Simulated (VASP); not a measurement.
Set up this calculation in VASP 6.6.1, as the native input.

```yaml
Task: relaxation of cell and atoms
Functional: PBE
Potentials_or_basis: VASP PAW PBE potentials, release 64 (Pt, S)
Cutoff: 600 eV
k_mesh: 12 × 12 × 1
Occupations: fermi-dirac, width 0.02 eV
Spin: no spin polarisation
Dipole_correction: yes
Further_INCAR_settings: ALGO = Normal; EDIFF = 1e-06; IBRION = 2; EDIFFG = -0.005; NSW = 80; ISIF = 3
```

The structure of PtS2 lies in POSCAR:

```
PtS2
1.0
    3.6207302000      0.0000000000      0.0000000000
   -1.8103651000      3.1356443334      0.0000000000
    0.0000000000      0.0000000000     18.0000000000
Pt S
1 2
Direct
    0.0000000000      0.0000000000      0.5000000000
    0.3333333333      0.6666666667      0.5817355761
    0.6666666667      0.3333333333      0.4182644239
```

One way to write it, as run:

INCAR

```
ALGO     = Normal         # electronic algorithm
DIPOL    = 0.5 0.5 0.500
EDIFF    = 1E-6           # SCF threshold, eV
EDIFFG   = -0.005         # ionic threshold
ENCUT    = 600            # plane-wave cutoff, eV
GGA      = PE             # functional
IBRION   = 2              # ionic algorithm
IDIPOL   = 3            
ISIF     = 3              # what is computed and relaxed
ISMEAR   = -1             # smearing method
LASPH    = True           # aspherical terms in the spheres
LCHARG   = False          # write CHGCAR
LDIPOL   = True         
LREAL    = False          # projectors in reciprocal space
LWAVE    = False          # write WAVECAR
NELM     = 100            # most SCF steps
NSW      = 80             # ionic steps
PREC     = Accurate       # precision mode
SIGMA    = 0.02           # smearing width, eV
```

KPOINTS

```
k-points
0
Gamma
  12 12 1
```

Potentials or basis: VASP PAW PBE potentials, release 64 (Pt, S).

Launch:

```console
$ cat potpaw_PBE.64/Pt/POTCAR potpaw_PBE.64/S/POTCAR > POTCAR
$ mpirun -np 1 vasp_std > vasp.out
```

Results of the run:

```
Relaxed cell                          : a = 3.572 Å, b = 3.572 Å, c = 16.170 Å, α = 90.00°, β = 90.00°, γ = 120.00°
Space group after relaxing (to 0.1 Å) : P-3m1 (No. 164)
Energy gained by relaxing             : 256.8 meV/atom
Ionic steps                           : 8
Largest force after relaxing          : 0.005 eV/Å
Band gap on the k mesh                : 1.78 eV (least direct gap 1.92 eV)
```

Caveat: the relaxation moved the vacuum too, so the length across it says nothing of the material; spin-orbit coupling is left out, which moves the levels of the heavy elements.

Run time: 6.8 min on 1 thread of Intel(R) Xeon(R) 6975P-C (Granite Rapids), on a shared host, peak memory 0.42 GiB.

Checking the settings:

There is a fault in the input of the VASP run above. ISIF = 3 relaxes the whole cell, including the vector across the vacuum. That length has no physical value to relax to, so the relaxed volume means nothing, and if the vacuum shrinks the periodic images begin to interact. Only the in-plane vectors should relax.

The run was repeated with this line in the INCAR, all else as before:

```
LATTICE_CONSTRAINTS = .TRUE. .TRUE. .FALSE.
```

|  | first run | second run |
| --- | --- | --- |
| length of the vector across the vacuum (Å) | 16.170 | 18.000 |
| relaxed length of the first cell vector (Å) | 3.572 | 3.572 |
| relaxed length of the second cell vector (Å) | 3.572 | 3.572 |
| gap on the k mesh (eV) | 1.78 | 1.78 |

The first run's third vector and volume are artefacts of the relaxation. The in-plane vectors agree to 0.002 Å, so those stand.

Both runs used VASP 6.6.1, the later one in a build with local bug fixes that don't change this comparison. The second took 5.8 min on one core of an Intel Xeon 6975P-C, on a shared host.
